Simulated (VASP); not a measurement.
Crystal: Ga2SiS.

```
CELL_PARAMETERS angstrom
3.47219 0.00000 0.00000
0.00000 3.47219 0.00000
0.00000 0.00000 6.81715
ATOMIC_POSITIONS crystal
Ga 0.00000 0.00000 0.75048
Ga 0.00000 0.00000 0.24952
Si 0.50000 0.50000 0.50000
S 0.50000 0.50000 0.00000
```

The cell was generated, and may not be a known phase.

```yaml
Program: VASP 6.6.1
Task: relaxation of cell and atoms
Functional: PBE
Potentials_or_basis: VASP PAW PBE potentials, release 64 (Ga_d, Si, S)
Cutoff: 500 eV
k_mesh: 4 × 4 × 2
Occupations: gaussian, width 0.15 eV
Spin: no spin polarisation
```

At the start: pressure -7.1 GPa; volume 20.55 Å³/atom.

Question: Where does the relaxation end?

Answer: Over 6 steps the energy falls by 121.1 meV/atom and the volume is 17.30 Å³/atom (-15.8 %); space group P4/mmm (No. 123, to 0.1 Å) before and after.

Step by step:
```
step  energy change (eV)  largest force (eV/Å)  pressure (GPa)  volume (Å³)
   1              0.0000                0.1459           -7.15        82.19
   2             -0.4290                0.0611           -2.38        71.72
   3             -0.4644                0.0333            0.17        68.95
   4             -0.4653                0.0301            0.67        68.45
   5             -0.4800                0.0087            0.14        68.86
   6             -0.4844                0.0350           -0.28        69.21
```

Final structure:
```xyz
4
Lattice="3.3824 0.0000 0.0000 0.0000 3.3824 0.0000 0.0000 0.0000 6.0497" Properties=species:S:1:pos:R:3 pbc="T T T"
Ga    3.3824    0.0000    4.5520
Ga    0.0000    0.0000    1.4977
Si    1.6912    1.6912    3.0249
S     1.6912    1.6912    0.0000
```

Caveat: the k points lie up to 0.52 Å⁻¹ apart in the final cell; the volume moved by over 15 % at a fixed basis, so the end points are rough; the highest band isn't always empty, so the run may have too few bands; the relaxation stopped at a loose force limit of 0.08 eV/Å, so its end isn't a converged minimum.

The PBE cell relaxation behind this (4 atoms in its input) took 2.7 min of wall time on one MPI rank of Intel Xeon 8259CL. Launch command: `mpirun -np 1 vasp_std > vasp.out`. The host was shared, so the time is rough.

A closer look at the VASP input:

The output of the VASP run above holds a warning:

```
Your highest band is occupied at some k-points! Unless you are
performing a calculation for an insulator or semiconductor, without
unoccupied bands, you have included TOO FEW BANDS!! Please increase
the parameter NBANDS in file INCAR to ensure that the highest band
is unoccupied at all k-points. It is always recommended to include
a few unoccupied bands to accelerate the convergence of
molecular-dynamics runs (even for insulators or semiconductors),
since the presence of unoccupied bands improves wavefunction
prediction and helps to suppress 'band-crossings'.
```

With 22 bands the highest one wasn't always empty. A run without an empty band can't tell whether further states should be occupied, and if they should, its results are off.

The run was repeated with this line in the INCAR, and nothing else changed:

```
NBANDS = 31
```

The warning no longer appears.

|  | first run | second run |
| --- | --- | --- |
| relaxed volume per atom (Å³) | 17.30 | 17.30 |
| relaxed length of the first cell vector (Å) | 3.382 | 3.383 |
| relaxed length of the third cell vector (Å) | 6.050 | 6.048 |

Here the values hardly move, which could only be known by checking.

Both runs used VASP 6.6.1, the later one in a build with local bug fixes. The second took 60 s on one core of an Intel Xeon 6975P-C, on a shared host.
